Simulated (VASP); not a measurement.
# MoS2 in VASP: notebook

MoS2 is run at these levels: PBE; tasks: single point, relaxation of cell and atoms.

Program: VASP 6.6.1. These are calculated values, not measurements. Logs are shortened: lines on timing, memory, paths and dates and some standing lists are left out, and cuts for length are marked.

### 1 The cell of the first run

The cell holds a slab with vacuum, 3 atoms: a = 3.185 Å, b = 3.185 Å, c = 30.573 Å, α = 90.00°, β = 90.00°, γ = 120.00°.

### 2 Single point, PBE

The input, INCAR:

```
PREC = Accurate ; ENCUT = 520
EDIFF = 1E-6 ; ISMEAR = -1
SIGMA = 0.02 ; LREAL = False
LASPH = True ; NELM = 100
ALGO = Normal ; ISIF = 2
LWAVE = False ; LCHARG = False
LDIPOL = True ; IDIPOL = 3
DIPOL = 0.5 0.5 0.294 ; GGA = PE
NBANDS = 20
```

The input, KPOINTS:

```
Automatic mesh
0
Gamma
  12 12 1
```

The input, POSCAR:

```
MoS2
1.0
    3.1851968054      0.0000000000      0.0000000000
   -1.5925984027      2.7584613495      0.0000000000
    0.0000000000      0.0000000000     30.5725179208
Mo S
1 2
Direct
    0.3333333333      0.6666666667      0.2943820337
    0.6666666667      0.3333333333      0.3454923977
    0.6666666667      0.3333333333      0.2432716697
```

Potentials or basis: VASP PAW PBE potentials, release 64 (Mo_sv, S).

On the command line:

```bash
cat potpaw_PBE.64/Mo_sv/POTCAR potpaw_PBE.64/S/POTCAR > POTCAR
mpirun -np 1 vasp_std > vasp.out
```

OUTCAR:

```text
PREC = Accurate
   ENCUT = 520
   EDIFF = 1E-6
   ISMEAR = -1
   LREAL = False
   LASPH = True
   NELM = 100
   ISIF = 2
   GGA = PE

 ion  position               nearest neighbor table
   1  0.333  0.667  0.294-   2 2.41   3 2.41   2 2.41   3 2.41   2 2.41   3 2.41
   2  0.667  0.333  0.345-   1 2.41   1 2.41   1 2.41
   3  0.667  0.333  0.243-   1 2.41   1 2.41   1 2.41

  LATTYP: Found a hexagonal cell.
 ALAT       =     3.1851968054
 C/A-ratio  =     9.5983136329

  Lattice vectors:

 A1 = (   3.1851968054,   0.0000000000,   0.0000000000)
 A2 = (  -1.5925984027,   2.7584613495,   0.0000000000)
 A3 = (   0.0000000000,   0.0000000000,  30.5725179208)

Analysis of symmetry for initial positions (statically):
=====================================================================
 Subroutine PRICEL returns:
 Original cell was already a primitive cell.

 Routine SETGRP: Setting up the symmetry group for a
 hexagonal supercell.

 Subroutine GETGRP returns: Found 12 space group operations
 (whereof  6 operations were pure point group operations)
 out of a pool of 24 trial point group operations.

The static configuration has the point symmetry C_3v.
 The point group associated with its full space group is D_3h.

Analysis of symmetry for dynamics (positions and initial velocities):
=====================================================================
 Subroutine PRICEL returns:
 Original cell was already a primitive cell.

 Routine SETGRP: Setting up the symmetry group for a
 hexagonal supercell.

 Subroutine GETGRP returns: Found 12 space group operations
 (whereof  6 operations were pure point group operations)
 out of a pool of 24 trial point group operations.

The dynamic configuration has the point symmetry C_3v.
 The point group associated with its full space group is D_3h.

 Subroutine INISYM returns: Found 12 space group operations
 (whereof  6 operations are pure point group operations),
 and found     1 'primitive' translations

----------------------------------------------------------------------------------------

                                     Primitive cell

  volume of cell :     268.6175

  direct lattice vectors                    reciprocal lattice vectors
     3.185196805  0.000000000  0.000000000     0.313952343  0.181260470  0.000000000
    -1.592598403  2.758461350  0.000000000     0.000000000  0.362520940  0.000000000
     0.000000000  0.000000000 30.572517921     0.000000000  0.000000000  0.032709115

  length of vectors
     3.185196805  3.185196805 30.572517921     0.362520939  0.362520940  0.032709115

  position of ions in fractional coordinates (direct lattice)
     0.333333333  0.666666667  0.294382034
     0.666666667  0.333333333  0.345492398
     0.666666667  0.333333333  0.243271670

  ion indices of the primitive-cell ions
   primitive index   ion index
                 1           1
                 2           2
                 3           3

----------------------------------------------------------------------------------------

 KPOINTS: Automatic mesh

Automatic generation of k-mesh.
 Grid dimensions read from file:
 generate k-points for:   12   12    1

 Generating k-lattice:

  Cartesian coordinates                     Fractional coordinates (reciprocal lattice)
     0.026162695  0.015105039  0.000000000     0.083333333  0.000000000  0.000000000
     0.000000000  0.030210078  0.000000000     0.000000000  0.083333333  0.000000000
     0.000000000  0.000000000  0.032709115     0.000000000  0.000000000  1.000000000

  Length of vectors
     0.030210078  0.030210078  0.032709115

  Shift w.r.t. Gamma in fractional coordinates (k-lattice)
     0.000000000  0.000000000  0.000000000

 Subroutine IBZKPT returns following result:
 ===========================================

 Found     19 irreducible k-points:

 Following reciprocal coordinates:
            Coordinates               Weight
  0.000000  0.000000  0.000000      1.000000
  0.083333 -0.000000  0.000000      6.000000
  0.166667  0.000000  0.000000      6.000000
  0.250000  0.000000  0.000000      6.000000
  0.333333  0.000000  0.000000      6.000000
  0.416667  0.000000  0.000000      6.000000
[... 11 lines left out ...]
  0.333333  0.250000  0.000000     12.000000
  0.333333  0.333333  0.000000      2.000000
   k-points           NKPTS =     19   k-points in BZ     NKDIM =     19   number of bands    NBANDS=     20
   number of dos      NEDOS =    301   number of ions     NIONS =      3
   total plane-waves  NPLWV = 138240
   dimension x,y,z NGX =    24 NGY =   24 NGZ =  240
   dimension x,y,z NGXF=    48 NGYF=   48 NGZF=  480
   ions per type =               1   2
   NGX,Y,Z   is equivalent  to a cutoff of  12.53, 12.53, 13.05 a.u.
   NGXF,Y,Z  is equivalent  to a cutoff of  25.05, 25.05, 26.10 a.u.
 SYSTEM =  unknown system
   PREC   = accura    normal or accurate (medium, high low for compatibility)
   ISTART =      0    job   : 0-new  1-cont  2-samecut
   ICHARG =      2    charge: 1-file 2-atom 10-const
   ISPIN  =      1    spin polarized calculation?
   LNONCOLLINEAR =      F non collinear calculations
   LSORBIT =      F    spin-orbit coupling
   LASPH  =      T    aspherical Exc in radial PAW
   ENCUT  =  520.0 eV  38.22 Ry    6.18 a.u.   5.92  5.92 56.84*2*pi/ulx,y,z
   NELM   =    100;   NELMIN=  2; NELMDL= -5     # of ELM steps
   EDIFF  = 0.1E-05   stopping-criterion for ELM
   LREAL  =      F    real-space projection
   EDIFFG = 0.1E-04   stopping-criterion for IOM
   NSW    =      0    number of steps for IOM
   IBRION =     -1    ionic relax: 0-MD 1-quasi-New 2-CG
   NFREE  =      0    steps in history (QN), initial steepest desc. (CG)
   ISIF   =      2    stress and relaxation
   ISYM   =      2    0-nonsym 1-usesym 2-fastsym
   POTIM  = 0.5000    time-step for ionic-motion
   TEBEG  =    0.0;   TEEND  =   0.0 temperature during run
   PSTRESS=    0.0 pullay stress
   NELECT =      26.0000    total number of electrons
   NUPDOWN=      -1.0000    fix difference up-down
   EMIN   =  10.00;   EMAX   =-10.00  energy-range for DOS
   EFERMI =   0.00;   METHOD = LEGACY
   ISMEAR =    -1;   SIGMA  =   0.02  broadening in eV -4-tet -1-fermi 0-gaus
   EFERMI_NEDOS =   21; number of points for ismear=-14 and -15
   IALGO  =     38    algorithm
   IMIX   =      4    mixing-type and parameters
     AMIX     =   0.40;   BMIX     =  1.00
     AMIX_MAG =   1.60;   BMIX_MAG =  1.00
  volume/ion in A,a.u.               =      89.54       604.24
  Fermi-wavevector in a.u.,A,eV,Ry     =   0.751660  1.420430  7.687183  0.564992
  Thomas-Fermi vector in A             =   1.848692
   LORBIT       =      0    0 simple, 1 ext, 2 COOP (PROOUT), +10 PAW based schemes
   GGA     = PE    functional components
[... 5 lines left out ...]
 non-spin polarized calculation
  energy-cutoff  :      520.00
  volume of cell :      268.62
 maximum number of plane-waves:      7279
 NGX is ok and might be reduce to    24
   NGX = 11   NGY = 11   NGZ =113

 dipolmoment           0.000000      0.000000     -0.000007 electrons x Angstroem

 number of electron      25.9999999 magnetization

 dipolmoment           0.000000      0.000000      0.000001 electrons x Angstroem

 Free energy of the ion-electron system (eV)
  ---------------------------------------------------
  ext. energy  EPLUGINS =         0.00000000
  ---------------------------------------------------
  free energy    TOTEN  =       -21.85270483 eV

  energy without entropy =      -21.85270483  energy(sigma->0) =      -21.85270483

 E-fermi :  -2.8658     XC(G=0):  -2.5219

 val. band max:       -3.3763812234   @ k =   0.0000   0.0000   0.0000
 cond. band min:      -1.7122505057   @ k =   0.3333   0.3333   0.0000
 fundamental gap:      1.6641307176
 Fermi energy:        -2.8658488705

 k-point     1 :       0.0000    0.0000    0.0000
  band No.  band energies     occupation
      1     -64.2453      2.00000
      2     -38.3828      2.00000
      3     -38.1812      2.00000
      4     -38.1812      2.00000
      5     -17.4381      2.00000
      6     -16.1409      2.00000
[... 12 lines left out ...]
     19       2.1896      0.00000
     20       2.5826      0.00000

 k-point     2 :       0.0833   -0.0000    0.0000
  band No.  band energies     occupation
      1     -64.2429      2.00000
      2     -38.3778      2.00000
      3     -38.2064      2.00000
      4     -38.1869      2.00000
      5     -17.3362      2.00000
      6     -16.0989      2.00000
[... 12 lines left out ...]
     19       2.3255      0.00000
     20       2.7318      0.00000

 k-point     3 :       0.1667    0.0000    0.0000
  band No.  band energies     occupation
      1     -64.2361      2.00000
      2     -38.3644      2.00000
      3     -38.2749      2.00000
      4     -38.2026      2.00000
      5     -17.0464      2.00000
      6     -15.9796      2.00000
[... 12 lines left out ...]
     19       2.7220      0.00000
     20       3.1465      0.00000

 k-point     4 :       0.2500    0.0000    0.0000
  band No.  band energies     occupation
      1     -64.2269      2.00000
      2     -38.3672      2.00000
      3     -38.3460      2.00000
      4     -38.2239      2.00000
      5     -16.6177      2.00000
      6     -15.8045      2.00000
[... 12 lines left out ...]
     19       3.3451      0.00000
     20       3.8218      0.00000

 k-point     5 :       0.3333    0.0000    0.0000
  band No.  band energies     occupation
      1     -64.2176      2.00000
      2     -38.4582      2.00000
      3     -38.3275      2.00000
      4     -38.2452      2.00000
      5     -16.1373      2.00000
      6     -15.6122      2.00000
[... 12 lines left out ...]
     19       4.0693      0.00000
     20       4.5055      0.00000

 k-point     6 :       0.4167    0.0000    0.0000
  band No.  band energies     occupation
      1     -64.2108      2.00000
      2     -38.5240      2.00000
      3     -38.3139      2.00000
      4     -38.2606      2.00000
      5     -15.7383      2.00000
      6     -15.4578      2.00000
[... 12 lines left out ...]
     19       4.4442      0.00000
     20       4.5663      0.00000

 k-point     7 :       0.5000    0.0000    0.0000
  band No.  band energies     occupation
      1     -64.2083      2.00000
      2     -38.5480      2.00000
      3     -38.3089      2.00000
      4     -38.2663      2.00000
      5     -15.5786      2.00000
      6     -15.3979      2.00000
[... 12 lines left out ...]
     19       4.5451      0.00000
     20       4.8653      0.00000
[... 162 lines left out ...]
 k-point    15 :       0.3333    0.1667    0.0000
  band No.  band energies     occupation
      1     -64.2083      2.00000
      2     -38.5022      2.00000
      3     -38.3139      2.00000
      4     -38.3090      2.00000
      5     -15.5992      2.00000
      6     -15.3819      2.00000
[... 12 lines left out ...]
     19       5.2253      0.00000
     20       5.2557      0.00000

 k-point    16 :       0.4167    0.1667    0.0000
  band No.  band energies     occupation
      1     -64.2062      2.00000
      2     -38.5181      2.00000
      3     -38.3238      2.00000
      4     -38.3047      2.00000
      5     -15.4597      2.00000
      6     -15.3248      2.00000
[... 12 lines left out ...]
     19       5.7282      0.00000
     20       5.7962      0.00000

 k-point    17 :       0.2500    0.2500    0.0000
  band No.  band energies     occupation
      1     -64.2083      2.00000
      2     -38.4806      2.00000
      3     -38.3361      2.00000
      4     -38.3090      2.00000
      5     -15.6060      2.00000
      6     -15.3765      2.00000
[... 12 lines left out ...]
     19       4.9701      0.00000
     20       5.2619      0.00000

 k-point    18 :       0.3333    0.2500    0.0000
  band No.  band energies     occupation
      1     -64.2049      2.00000
      2     -38.4851      2.00000
      3     -38.3728      2.00000
      4     -38.3022      2.00000
      5     -15.3911      2.00000
      6     -15.2802      2.00000
[... 12 lines left out ...]
     19       4.8429      0.00000
     20       5.9250      0.00000

 k-point    19 :       0.3333    0.3333    0.0000
  band No.  band energies     occupation
      1     -64.2037      2.00000
      2     -38.4576      2.00000
      3     -38.4156      2.00000
      4     -38.2997      2.00000
      5     -15.3137      2.00000
      6     -15.2401      2.00000
[... 12 lines left out ...]
     19       4.2460      0.00000
     20       6.2417      0.00000

------------------------ aborting loop because EDIFF is reached ----------------------------------------

 vacuum level on the upper side and lower side of the slab       (xc-potential included)        -0.007        -0.007

  FORCE on cell =-STRESS in cart. coord.  units (eV):
  Direction    XX          YY          ZZ          XY          YZ          ZX
  --------------------------------------------------------------------------------------
  -------------------------------------------------------------------------------------
  Total       -0.0518092     -0.0518092     -0.0625501      0.0000000      0.0000000      0.0000000
  in kB       -0.3090176     -0.3090176     -0.3730821      0.0000000      0.0000000      0.0000000
  external PRESSURE =      -0.3303725 kB  Pullay stress =       0.0000000 kB

 VOLUME and BASIS-vectors are now :
 -----------------------------------------------------------------------------
  energy-cutoff  :      520.00
  volume of cell :      268.62
      direct lattice vectors                 reciprocal lattice vectors
     3.185196805  0.000000000  0.000000000     0.313952343  0.181260470  0.000000000
    -1.592598403  2.758461350  0.000000000     0.000000000  0.362520940  0.000000000
     0.000000000  0.000000000 30.572517921     0.000000000  0.000000000  0.032709115

 POSITION                                       TOTAL-FORCE (eV/Angst)
 -----------------------------------------------------------------------------------
     -0.00000      1.83897      9.00000        -0.000000      0.000000      0.000000
      1.59260      0.91949     10.56257         0.000000     -0.000000     -0.012497
      1.59260      0.91949      7.43743         0.000000     -0.000000      0.012497
 -----------------------------------------------------------------------------------
    total drift:                                0.000000     -0.000000      0.000056

  FREE ENERGIE OF THE ION-ELECTRON SYSTEM (eV)
  ---------------------------------------------------
  free  energy   TOTEN  =       -21.8527048315 eV

  energy  without entropy=      -21.8527048315  energy(sigma->0) =      -21.85270483

 vacuum level on the upper side and lower side of the slab         2.536         2.536
```

Wall time 64 s (1 thread of Intel Xeon 6975P-C (Granite Rapids), shared host); peak memory 0.4 GiB.

Results:

```
Free energy            : -21.8527 eV
Largest force          : 0.012 eV/Å
Band gap on the k mesh : 1.66 eV, indirect (least direct gap 1.68 eV)
```

Forces in eV/Å, atoms in the order of the input:
```
Mo   0.000  0.000  0.000
S    0.000  0.000 -0.012
S    0.000  0.000  0.012
```

### 3 Relaxation of cell and atoms, PBE

This run uses another cell than the first one, of 62.50 Å³/atom, 0.698 times its volume.

The input, INCAR:

```
SYSTEM = MoS2
  ALGO = Normal
  DIPOL = 0.5 0.5 0.500
  EDIFF = 1E-7
  EDIFFG = -0.005
  ENCUT = 600
  GGA = PE
  IBRION = 2
  IDIPOL = 3
  ISIF = 3
  ISMEAR = -1
  LASPH = .TRUE.
  LCHARG = .FALSE.
  LDIPOL = .TRUE.
  LREAL = .FALSE.
  LWAVE = .FALSE.
  NELM = 100
  NSW = 80
  PREC = Accurate
  SIGMA = 0.02
```

The input, KPOINTS:

```
k-points
0
G
  12 12 1
  0 0 0
```

The input, POSCAR:

```
MoS2
1.0
    3.4681845800      0.0000000000      0.0000000000
   -1.7340922900      3.0035359513      0.0000000000
    0.0000000000      0.0000000000     18.0000000000
Mo S
1 2
Direct
    0.3333333333      0.6666666667      0.5000000000
    0.6666666667      0.3333333333      0.5940627489
    0.6666666667      0.3333333333      0.4059372511
```

Potentials or basis: VASP PAW PBE potentials, release 64 (Mo_sv, S).

On the command line:

```bash
cat potpaw_PBE.64/Mo_sv/POTCAR potpaw_PBE.64/S/POTCAR > POTCAR
mpirun -np 1 vasp_std > vasp.out
```

Run time: 6.6 min. Hardware: 1 thread of Intel Xeon 6975P-C (Granite Rapids), shared host; peak memory 0.38 GiB.

The run converged. Its results:

```yaml
Free_energy: -21.8566 eV
Relaxed_cell: a = 3.185 Å, b = 3.185 Å, c = 16.955 Å, α = 90.00°, β = 90.00°, γ = 120.00°
Space_group_after_relaxing_to_0.05_Å: P-6m2 (No. 187)
Energy_gained_by_relaxing: 413.4 meV/atom
Ionic_steps: 11
Band_gap_on_the_k_mesh: 1.66 eV, indirect (least direct gap 1.68 eV)
```

Step by step:
| step | energy change (eV) | largest force (eV/Å) | pressure (GPa) | volume (Å³) |
| --- | --- | --- | --- | --- |
| 1 | 0.0000 | 2.7317 | -7.57 | 187.50 |
| 2 | 1.5319 | 8.8210 | 26.48 | 118.27 |
| 3 | -1.2013 | 0.0805 | -1.13 | 153.76 |
| 4 | -1.2079 | 0.2898 | -0.58 | 152.28 |
| 5 | -1.2088 | 0.3978 | -0.29 | 151.54 |
| 6 | -1.2401 | 0.0028 | 0.04 | 148.75 |
| 7 | -1.2401 | 0.0105 | 0.02 | 148.84 |
| 8 | -1.2401 | 0.0179 | 0.02 | 148.90 |
| 9 | -1.2401 | 0.0077 | -0.05 | 149.06 |
| 10 | -1.2401 | 0.0100 | -0.01 | 148.95 |
| 11 | -1.2401 | 0.0014 | 0.00 | 148.91 |

Final structure:
```yaml
crystal:
  lattice:
    - [3.18452, 0.00000, 0.00000]
    - [-1.59226, 2.75787, 0.00000]
    - [0.00000, 0.00000, 16.95531]
  atoms:
    - { symbol: Mo, position: [0.33333, 0.66667, 0.50000] }
    - { symbol: S, position: [0.66667, 0.33333, 0.59212] }
    - { symbol: S, position: [0.66667, 0.33333, 0.40788] }
```

Levels at points of the mesh, in eV from the valence-band top:
```
           k point  band 9  band 10  band 11  band 12  band 13  band 14  band 15  band 16  band 17
(0.00, 0.00, 0.00)   -2.61    -1.77    -1.50    -1.50     0.00     2.76     2.76     3.01     3.01
(0.50, 0.00, 0.00)   -4.06    -3.15    -1.87    -0.98    -0.63     2.24     2.75     3.88     4.31
```

Caveat: the volume moved by over 15 % at a fixed basis, so the end points are rough.

[end of part 1 of 2]

A closer look at the VASP input:

A setting needs another look in one of the VASP runs behind these results (MoS2, PBE, 12×12×1 mesh). ISIF = 3 relaxes the whole cell, including the vector across the vacuum. That length has no physical value to relax to, so the relaxed volume means nothing, and if the vacuum shrinks the periodic images begin to interact. Only the in-plane vectors should relax.

So the calculation was run again with this line in the INCAR, and nothing else changed:

```
LATTICE_CONSTRAINTS = .TRUE. .TRUE. .FALSE.
```

|  | first run | second run |
| --- | --- | --- |
| length of the vector across the vacuum (Å) | 16.955 | 18.000 |
| relaxed length of the first cell vector (Å) | 3.185 | 3.184 |
| relaxed length of the second cell vector (Å) | 3.185 | 3.184 |
| gap on the k mesh (eV) | 1.66 | 1.66 |

The first run's third vector and volume are artefacts of the relaxation. The in-plane vectors agree to 0.002 Å, so those stand.

Both runs used VASP 6.6.1, the later one in a build with local bug fixes that don't change this comparison. The second took 5.3 min on one core of an Intel Xeon 6975P-C, on a shared host.
